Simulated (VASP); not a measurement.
Crystal: PmSe.

```xyz
2
Lattice="0.0000 3.2232 3.2232 3.2232 0.0000 3.2232 3.2232 3.2232 0.0000" Properties=species:S:1:pos:R:3 pbc="T T T"
Pm    0.0000    0.0000    0.0000
Se    1.6116    1.6116    1.6116
```

The cell comes from a database or a generator and needn't be the stable form of this composition.

Base run:

| Quantity | Value |
| --- | --- |
| Program | VASP 6.6.1 |
| Functional | LDA |
| Potentials or basis | VASP PAW PBE potentials, release 64 (Pm, Se) |
| Cutoff | 520 eV |
| k mesh | 5 × 5 × 5 |
| Occupations | gaussian, width 0.05 eV |
| Spin | no spin polarisation |
| Hubbard terms | Pm f U = 4 eV |

Its results: band gap on the k mesh none (metal or under the smearing width); pressure -0.3 GPa.

Task: The run is repeated on the same cell with these changes: spin from no spin polarisation to collinear spin, zero start; further incar settings from ALGO = Normal; EDIFF = 1e-06; NBANDS = 18 to ALGO = Normal; EDIFF = 1e-07. What comes out?

Result: Band gap on the k mesh none (metal or under the smearing width); pressure 2.1 GPa; net moment -4.87 μB per cell; site moments Pm -4.43; Se +0.04 μB.

Caveats: the PAW data sets were made with another functional, which shifts forces and pressure a little; U without spin polarisation on a metal has little footing (some runs); the magnetic or orbital state may not be the lowest (some runs); spin-orbit coupling is left out, which moves the levels of the heavy elements (some runs).

Not every run made on this cell is shown here.

Timing: of two timed runs behind this (LDA+U single point; inputs of 2 atoms), the shorter needed 30 s of wall time and the longer 85 s, on one MPI rank of Intel Xeon Platinum 8375C (Ice Lake). Launch command: `mpirun -np 1 vasp_std > vasp.out`. The hosts were shared, so the times are rough.

A closer look at the VASP input:

The output of one of the VASP runs behind these results (PmSe, LDA+U, 5×5×5 mesh) holds a warning:

```
Your highest band is occupied at some k-points! Unless you are
performing a calculation for an insulator or semiconductor, without
unoccupied bands, you have included TOO FEW BANDS!! Please increase
the parameter NBANDS in file INCAR to ensure that the highest band
is unoccupied at all k-points. It is always recommended to include
a few unoccupied bands to accelerate the convergence of
molecular-dynamics runs (even for insulators or semiconductors),
since the presence of unoccupied bands improves wavefunction
prediction and helps to suppress 'band-crossings'.
```

With 14 bands the highest one wasn't always empty. A run without an empty band can't tell whether further states should be occupied, and if they should, its results are off.

So the calculation was run again with this line in the INCAR, and nothing else changed:

```
NBANDS = 20
```

The warning no longer appears.

|  | first run | second run |
| --- | --- | --- |
| energy per atom, σ → 0 (eV) | -6.8970 | -6.7669 |
| pressure (GPa) | 2.08 | 2.55 |
| size of the cell's net moment (μB) | 4.87 | 4.91 |

With the change the energy per atom rises by 0.1301 eV and the pressure rises by 0.47 GPa. The second run ends at a higher free energy than the first, so it may have settled in another state. The other settings and the input cell are as before, and weren't tested.

Both runs used VASP 6.6.1, the later one in a build with local bug fixes that don't change this comparison. The second took 48 s on one core of an Intel Xeon 6975P-C, on a shared host.
